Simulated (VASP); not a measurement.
# InP (R3m) in VASP: dielectric tensor with r2SCAN

Aim: the dielectric tensor of InP with r2SCAN.

Program: VASP 6.6.1. These are calculated values, not measurements. Logs are shortened: lines on timing, memory, paths and dates and some standing lists are left out, and cuts for length are marked.

## (1) The cell of the first run

It takes space group R3m (No. 160, trigonal). The conventional cell has a = 4.261 Å, b = 4.261 Å, c = 10.115 Å, α = 90.00°, β = 90.00°, γ = 120.00°. Within 3.4 Å of In (site symmetry 3m) lie 4 P at 2.56 to 2.59 Å. P (site symmetry 3m) has 4 In at 2.56 to 2.59 Å within 3.4 Å.

## (2) Dielectric tensor, r2SCAN (epitaxial 111 strain +2.0%)

The input, INCAR:

```
SYSTEM = InP
ALGO = Normal
EDIFF = 1E-8
ENCUT = 520
ISIF = 2
ISMEAR = 0
LASPH = .True.
LCALCEPS = .True.
LCHARG = .False.
LMIXTAU = .True.
LREAL = .False.
LWAVE = .False.
METAGGA = R2SCAN
NELM = 80
PREC = Accurate
SIGMA = 0.01
```

The input, KPOINTS:

```
k-points
0
Gamma
  6 6 6
  0 0 0
```

The input, POSCAR:

```
InP
1.0
   -0.0620145514      2.9508488361      2.9508488361
    2.9508488361     -0.0620145514      2.9508488361
    2.9508488361      2.9508488361     -0.0620145514
In P
1 1
Direct
   -0.0016536349     -0.0016536349     -0.0016536349
    0.2516536349      0.2516536349      0.2516536349
```

Potentials or basis: VASP PAW PBE potentials, release 64 (In_d, P).

Started as:

```bash
cat potpaw_PBE.64/In_d/POTCAR potpaw_PBE.64/P/POTCAR > POTCAR
mpirun -np 1 vasp_std > vasp.out
```

OUTCAR:

```text
SYSTEM = InP
   EDIFF = 1E-8
   ENCUT = 520
   ISIF = 2
   ISMEAR = 0
   LASPH = .True.
   LREAL = .False.
   METAGGA = R2SCAN
   NELM = 80
   PREC = Accurate

 ion  position               nearest neighbor table
   1  0.998  0.998  0.998-   2 2.56   2 2.59   2 2.59   2 2.59
   2  0.252  0.252  0.252-   1 2.56   1 2.59   1 2.59   1 2.59

  LATTYP: Found a trigonal (rhomboedric) cell.
 ALAT       =     4.1735912008
 COS(alpha) =     0.4788784133

  Lattice vectors:

 A1 = (  -0.0620145514,   2.9508488361,   2.9508488361)
 A2 = (   2.9508488361,  -0.0620145514,   2.9508488361)
 A3 = (   2.9508488361,   2.9508488361,  -0.0620145514)

Analysis of symmetry for initial positions (statically):
=====================================================================
 Subroutine PRICEL returns:
 Original cell was already a primitive cell.

 Routine SETGRP: Setting up the symmetry group for a
 trigonal (rhombohedral) supercell.

 Subroutine GETGRP returns: Found  6 space group operations
 (whereof  6 operations were pure point group operations)
 out of a pool of 12 trial point group operations.

The static configuration has the point symmetry C_3v.

Analysis of symmetry for dynamics (positions and initial velocities):
=====================================================================
 Subroutine PRICEL returns:
 Original cell was already a primitive cell.

 Routine SETGRP: Setting up the symmetry group for a
 trigonal (rhombohedral) supercell.

 Subroutine GETGRP returns: Found  6 space group operations
 (whereof  6 operations were pure point group operations)
 out of a pool of 12 trial point group operations.

The dynamic configuration has the point symmetry C_3v.

 Subroutine INISYM returns: Found  6 space group operations
 (whereof  6 operations are pure point group operations),
 and found     1 'primitive' translations

----------------------------------------------------------------------------------------

                                     Primitive cell

  volume of cell :      53.0088

  direct lattice vectors                    reciprocal lattice vectors
    -0.062014551  2.950848836  2.950848836    -0.164192724  0.167717446  0.167717446
     2.950848836 -0.062014551  2.950848836     0.167717446 -0.164192724  0.167717446
     2.950848836  2.950848836 -0.062014551     0.167717446  0.167717446 -0.164192724

  length of vectors
     4.173591201  4.173591201  4.173591201     0.288474495  0.288474495  0.288474495

  position of ions in fractional coordinates (direct lattice)
     0.998346365  0.998346365  0.998346365
     0.251653635  0.251653635  0.251653635

  ion indices of the primitive-cell ions
   primitive index   ion index
                 1           1
                 2           2

----------------------------------------------------------------------------------------

 KPOINTS: k-points

Automatic generation of k-mesh.
 Grid dimensions read from file:
 generate k-points for:    6    6    6

 Generating k-lattice:

  Cartesian coordinates                     Fractional coordinates (reciprocal lattice)
    -0.027365454  0.027952908  0.027952908     0.166666667 -0.000000000 -0.000000000
     0.027952908 -0.027365454  0.027952908    -0.000000000  0.166666667 -0.000000000
     0.027952908  0.027952908 -0.027365454    -0.000000000 -0.000000000  0.166666667

  Length of vectors
     0.048079082  0.048079082  0.048079082

  Shift w.r.t. Gamma in fractional coordinates (k-lattice)
     0.000000000  0.000000000  0.000000000

 Subroutine IBZKPT returns following result:
 ===========================================

 Found     32 irreducible k-points:

 Following reciprocal coordinates:
            Coordinates               Weight
  0.000000  0.000000  0.000000      1.000000
  0.166667 -0.000000 -0.000000      6.000000
  0.333333  0.000000 -0.000000      6.000000
  0.500000  0.000000 -0.000000      3.000000
  0.166667  0.166667 -0.000000      6.000000
  0.333333  0.166667  0.000000     12.000000
[... 16 lines left out ...]
  0.500000  0.500000  0.166667      6.000000
 -0.333333  0.500000  0.166667     12.000000
 [... further k-points ...]
   k-points           NKPTS =     32   k-points in BZ     NKDIM =     32   number of bands    NBANDS=     13
   number of dos      NEDOS =    301   number of ions     NIONS =      2
   total plane-waves  NPLWV =  32768
   dimension x,y,z NGX =    32 NGY =   32 NGZ =   32
   dimension x,y,z NGXF=    64 NGYF=   64 NGZF=   64
   ions per type =               1   1
   NGX,Y,Z   is equivalent  to a cutoff of  12.75, 12.75, 12.75 a.u.
   NGXF,Y,Z  is equivalent  to a cutoff of  25.49, 25.49, 25.49 a.u.
 SYSTEM =  InP
   PREC   = accura    normal or accurate (medium, high low for compatibility)
   ISTART =      0    job   : 0-new  1-cont  2-samecut
   ICHARG =      2    charge: 1-file 2-atom 10-const
   ISPIN  =      1    spin polarized calculation?
   LNONCOLLINEAR =      F non collinear calculations
   LSORBIT =      F    spin-orbit coupling
   LASPH  =      T    aspherical Exc in radial PAW
   ENCUT  =  520.0 eV  38.22 Ry    6.18 a.u.   7.76  7.76  7.76*2*pi/ulx,y,z
   NELM   =     80;   NELMIN=  2; NELMDL= -5     # of ELM steps
   EDIFF  = 0.1E-07   stopping-criterion for ELM
   LREAL  =      F    real-space projection
   EDIFFG = 0.1E-06   stopping-criterion for IOM
   NSW    =      0    number of steps for IOM
   IBRION =     -1    ionic relax: 0-MD 1-quasi-New 2-CG
   NFREE  =      0    steps in history (QN), initial steepest desc. (CG)
   ISIF   =      2    stress and relaxation
   ISYM   =      2    0-nonsym 1-usesym 2-fastsym
   POTIM  = 0.5000    time-step for ionic-motion
   TEBEG  =    0.0;   TEEND  =   0.0 temperature during run
   PSTRESS=    0.0 pullay stress
   NELECT =      18.0000    total number of electrons
   NUPDOWN=      -1.0000    fix difference up-down
   EMIN   =  10.00;   EMAX   =-10.00  energy-range for DOS
   EFERMI =   0.00;   METHOD = LEGACY
   ISMEAR =     0;   SIGMA  =   0.01  broadening in eV -4-tet -1-fermi 0-gaus
   EFERMI_NEDOS =   21; number of points for ismear=-14 and -15
   IALGO  =     38    algorithm
   IMIX   =      4    mixing-type and parameters
     AMIX     =   0.40;   BMIX     =  1.00
     AMIX_MAG =   1.60;   BMIX_MAG =  1.00
  volume/ion in A,a.u.               =      26.50       178.86
  Fermi-wavevector in a.u.,A,eV,Ry     =   1.142132  2.158316 17.748329  1.304465
  Thomas-Fermi vector in A             =   2.278831
   LORBIT       =      0    0 simple, 1 ext, 2 COOP (PROOUT), +10 PAW based schemes
   METAGGA = R2SCAN    functional components
   LHFCALC =     F    Hartree Fock is set to
   AEXX    =    0.0000 exact exchange contribution
   IVDW    =     0    specifies the selected vdW correction
   LEPSILON=     F    determine dielectric tensor
   LRPA    =     F    only Hartree local field effects (RPA)
   LRPA       =     F
 non-spin polarized calculation
 Gauss-broadening in eV      SIGMA  =   0.01
  energy-cutoff  :      520.00
  volume of cell :       53.01
 maximum number of plane-waves:      1442
   NGX = 15   NGY = 15   NGZ = 15

 number of electron      17.9999999 magnetization

 Free energy of the ion-electron system (eV)
  ---------------------------------------------------
  ext. energy  EPLUGINS =         0.00000000
  ---------------------------------------------------
  free energy    TOTEN  =       -32.27068490 eV

  energy without entropy =      -32.27068490  energy(sigma->0) =      -32.27068490

 E-fermi :   4.6684     XC(G=0):  -9.6396

 val. band max:        4.5783557979   @ k =   0.0000   0.0000   0.0000
 cond. band min:   10000.0000000000   @ k =   0.0000   0.0000   0.0000
 fundamental gap:   9995.4216442020
 Fermi energy:         4.6683667788

 k-point     1 :       0.0000    0.0000    0.0000
  band No.  band energies     occupation
      1     -10.1122      2.00000
      2     -10.1088      2.00000
      3     -10.1076      2.00000
      4      -9.9576      2.00000
      5      -9.9576      2.00000
      6      -7.1820      2.00000
      7       4.4042      2.00000
      8       4.4045      2.00000
      9       4.5784      2.00000
     10   10000.0000      0.00000
     11   10000.0000      0.00000
     12   10000.0000      0.00000
     13   10000.0000      0.00000

 k-point     2 :       0.1667   -0.0000   -0.0000
  band No.  band energies     occupation
      1     -10.1372      2.00000
      2     -10.1001      2.00000
      3     -10.0971      2.00000
      4      -9.9577      2.00000
      5      -9.9564      2.00000
      6      -6.8841      2.00000
      7       2.2731      2.00000
      8       4.1296      2.00000
      9       4.2787      2.00000
     10   10000.0000      0.00000
     11   10000.0000      0.00000
     12   10000.0000      0.00000
     13   10000.0000      0.00000

 k-point     3 :       0.3333    0.0000   -0.0000
  band No.  band energies     occupation
      1     -10.1891      2.00000
      2     -10.0815      2.00000
      3     -10.0790      2.00000
      4      -9.9544      2.00000
      5      -9.9500      2.00000
      6      -6.1264      2.00000
      7      -0.0612      2.00000
      8       3.6949      2.00000
      9       3.8241      2.00000
     10   10000.0000      0.00000
     11   10000.0000      0.00000
     12   10000.0000      0.00000
     13   10000.0000      0.00000
[... 305 lines left out ...]
 k-point    23 :       0.5000    0.5000    0.1667
  band No.  band energies     occupation
      1     -10.2636      2.00000
      2     -10.0372      2.00000
      3     -10.0245      2.00000
      4      -9.9869      2.00000
      5      -9.9323      2.00000
      6      -5.0968      2.00000
      7      -0.8552      2.00000
      8       1.8559      2.00000
      9       2.3897      2.00000
     10   10000.0000      0.00000
     11   10000.0000      0.00000
     12   10000.0000      0.00000
     13   10000.0000      0.00000

 k-point    24 :      -0.3333    0.5000    0.1667
  band No.  band energies     occupation
      1     -10.2607      2.00000
      2     -10.0433      2.00000
      3     -10.0190      2.00000
      4      -9.9833      2.00000
      5      -9.9375      2.00000
      6      -4.8797      2.00000
      7      -1.0763      2.00000
      8       1.7231      2.00000
      9       1.8516      2.00000
     10   10000.0000      0.00000
     11   10000.0000      0.00000
     12   10000.0000      0.00000
     13   10000.0000      0.00000

 [... further k-points ...]

------------------------ aborting loop because EDIFF is reached ----------------------------------------

            Ionic dipole moment: p[ion]=(     7.22235     7.22235     7.22235 ) |e| Angst

 Total electronic dipole moment: p[elc]=(     0.09406     0.09406     0.11970 ) |e| Angst

 MACROSCOPIC STATIC DIELECTRIC TENSOR (including local field effects)
 ------------------------------------------------------
           9.606707    -0.148328    -0.148328
          -0.148328     9.606707    -0.148328
          -0.148328    -0.148328     9.606707
 ------------------------------------------------------

 PIEZOELECTRIC TENSOR (including local field effects) (e Angst)
          XX          YY          ZZ          XY          YZ          ZX
  --------------------------------------------------------------------------------
  x    -0.12857     0.14918     0.14918    -0.00133    -2.71759    -0.00133
  y     0.14918    -0.12857     0.14918    -0.00133    -0.00133    -2.71759
  z     0.14918     0.14918    -0.12857    -2.71759    -0.00133    -0.00133

 PIEZOELECTRIC TENSOR (including local field effects) (C/m^2)
          XX          YY          ZZ          XY          YZ          ZX
  --------------------------------------------------------------------------------
  x    -0.03886     0.04509     0.04509    -0.00040    -0.82138    -0.00040
  y     0.04509    -0.03886     0.04509    -0.00040    -0.00040    -0.82138
  z     0.04509     0.04509    -0.03886    -0.82138    -0.00040    -0.00040

 BORN EFFECTIVE CHARGES (including local field effects) (in |e|, cummulative output)
 ---------------------------------------------------------------------------------
 ion    1
    1     2.61696    -0.05421    -0.05421
    2    -0.05421     2.61696    -0.05421
    3    -0.05421    -0.05421     2.61696
 ion    2
    1    -2.61696     0.05421     0.05421
    2     0.05421    -2.61696     0.05421
    3     0.05421     0.05421    -2.61696

  FORCE on cell =-STRESS in cart. coord.  units (eV):
  Direction    XX          YY          ZZ          XY          YZ          ZX
  --------------------------------------------------------------------------------------
  -------------------------------------------------------------------------------------
  Total       -0.6370535     -0.6370535     -0.6370535      0.3040846      0.3040846      0.3040846
  in kB      -19.2547692    -19.2547692    -19.2547692      9.1908740      9.1908740      9.1908740
  external PRESSURE =     -19.2547692 kB  Pullay stress =       0.0000000 kB

 VOLUME and BASIS-vectors are now :
 -----------------------------------------------------------------------------
  energy-cutoff  :      520.00
  volume of cell :       53.01
      direct lattice vectors                 reciprocal lattice vectors
    -0.062014551  2.950848836  2.950848836    -0.164192724  0.167717446  0.167717446
     2.950848836 -0.062014551  2.950848836     0.167717446 -0.164192724  0.167717446
     2.950848836  2.950848836 -0.062014551     0.167717446  0.167717446 -0.164192724

 POSITION                                       TOTAL-FORCE (eV/Angst)
 -----------------------------------------------------------------------------------
      5.83003      5.83003      5.83003         0.001370      0.001370      0.001370
      1.46958      1.46958      1.46958        -0.001370     -0.001370     -0.001370
 -----------------------------------------------------------------------------------
    total drift:                               -0.000335     -0.000335     -0.000335

  FREE ENERGIE OF THE ION-ELECTRON SYSTEM (eV)
  ---------------------------------------------------
  free  energy   TOTEN  =       -32.2706849039 eV

  energy  without entropy=      -32.2706849039  energy(sigma->0) =      -32.27068490
```

It took 51 min on 1 thread of Intel Xeon Platinum 8259CL at 2.50GHz (Skylake/Cascade Lake), shared host; peak memory 0.35 GiB.

What came out:

| Property | Result |
| --- | --- |
| Band gap on the k mesh | 0.73 eV, direct |
| Electronic dielectric tensor (diagonal) | 9.61 |
| Born charges (mean of the diagonal) | In +2.62; P -2.62 e |

Levels at points of the mesh, in eV from the valence-band top:
```
           k point  band 6  band 7  band 8  band 9  band 10  band 11  band 12  band 13
(0.00, 0.00, 0.00)  -11.76   -0.17   -0.17    0.00     0.73     4.21     4.21     4.57
(0.50, 0.00, 0.00)  -10.16   -5.75   -1.07   -0.94     1.69     5.05     5.13     7.31
(0.50, 0.50, 0.00)   -9.51   -5.76   -2.45   -2.24     1.91     2.48     9.28     9.83
(0.50, 0.50, 0.50)  -10.02   -5.65   -1.17   -1.17     1.34     4.88     4.88     7.26
```

Electronic dielectric tensor:
```
 9.61 -0.15 -0.15
-0.15  9.61 -0.15
-0.15 -0.15  9.61
```

Born effective charge tensors (e):
atom 1, In
```
 2.62 -0.05 -0.05
-0.05  2.62 -0.05
-0.05 -0.05  2.62
```
atom 2, P
```
-2.62  0.05  0.05
 0.05 -2.62  0.05
 0.05  0.05 -2.62
```

Dipole moments of the cell (e·Å, modulo the quantum; the electronic one includes what the last applied field induces): ionic 7.222, 7.222, 7.222; electronic 0.094, 0.094, 0.120

Caveat: the cell differs from its parent crystal (epitaxial 111 strain +2.0%); the PAW data sets were made with another functional, which shifts forces and pressure a little; spin-orbit coupling is left out, which moves the levels of the heavy elements.

Where the log of VASP gives a gap of about 10000 eV, its empty bands hold a placeholder energy. The results here don't use that gap.

Checking the settings:

The output of the VASP run above holds a warning:

```
One or more components of EFIELD_PEAD are too large for comfort. In
all probability, you are too near to the onset of Zener tunneling.
Possible SOLUTIONS:
) Choose a smaller electric field.
) Use a less dense grid of k-points.
```

The finite field is too strong for this gap and k mesh. Near the onset of Zener tunnelling the polarised state is no longer stable, and the response needn't be linear. A weaker field also needs a tight EDIFF, as the signal shrinks with it.

The run was repeated with this line in the INCAR, and nothing else changed:

```
EFIELD_PEAD = 0.002 0.002 0.002
```

The warning no longer appears.

|  | first run | second run |
| --- | --- | --- |
| electronic dielectric constant, mean of the diagonal | 9.61 | 9.42 |
| largest Born charge in size, mean of the diagonal (e) | 2.62 | 2.60 |

With the change the dielectric constant falls by 0.19 (2.0 %). The weaker field's signal is nearer the noise of the electronic convergence, so the difference is a guide to the uncertainty rather than a correction.

Both runs used VASP 6.6.1, the later one in a build with local bug fixes that don't change this comparison. The second took 42 min on one core of an Intel Xeon Platinum 8375C, on a shared host.
